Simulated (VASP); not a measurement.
Crystal: SbW2.

```
CELL_PARAMETERS angstrom
0.00000 3.13301 3.13301
3.13301 0.00000 3.13301
3.13301 3.13301 0.00000
ATOMIC_POSITIONS crystal
Sb 0.50000 0.50000 0.50000
W 0.25000 0.25000 0.25000
W 0.75000 0.75000 0.75000
```

The cell comes from a database or a generator and needn't be the stable form of this composition.

Base run:

* Program: VASP 6.6.1
* Functional: PBE
* Potentials or basis: VASP PAW PBE potentials, recommended
* Cutoff: 520 eV
* k mesh: 7 × 7 × 7
* Occupations: tetrahedron
* Spin: no spin polarisation

Its results: pressure 0.2 GPa.

**Question.** The run is repeated on the same cell with these changes: functional from PBE to r2SCAN; occupations from tetrahedron to fermi-dirac, width 0.02 eV. What comes out?

**Answer.** Pressure -2.7 GPa.

Several settings changed at once, so the effect can't be laid on one alone.

Caveats: the PAW data sets were made with another functional, which shifts forces and pressure a little (some runs).

Cost: of two timed runs behind this (inputs of 3 atoms), the shorter needed 15 s of wall time and the longer 82 s, on one MPI rank of Intel Xeon 6975P-C (Granite Rapids). For example: PBE single point, 15 s. Launch command: `mpirun -np 1 vasp_std > vasp.out`. The hosts were shared with other jobs.

A closer look at the VASP input:

There is a warning in the output of one of the VASP runs behind these results (SbW2, r2SCAN, 7×7×7 mesh):

```
Your highest band is occupied at some k-points! Unless you are
performing a calculation for an insulator or semiconductor, without
unoccupied bands, you have included TOO FEW BANDS!! Please increase
the parameter NBANDS in file INCAR to ensure that the highest band
is unoccupied at all k-points. It is always recommended to include
a few unoccupied bands to accelerate the convergence of
molecular-dynamics runs (even for insulators or semiconductors),
since the presence of unoccupied bands improves wavefunction
prediction and helps to suppress 'band-crossings'.
```

With 20 bands the highest one wasn't always empty. A run without an empty band can't tell whether further states should be occupied, and if they should, its results are off.

So the calculation was run again with this line in the INCAR, and nothing else changed:

```
NBANDS = 28
```

The warning no longer appears.

|  | first run | second run |
| --- | --- | --- |
| pressure (GPa) | -2.73 | -2.73 |

Here the values hardly move, which could only be known by checking.

Both runs used VASP 6.6.1, the later one in a build with local bug fixes. The second took 173 s on one core of an Intel Xeon 6975P-C, on a shared host.
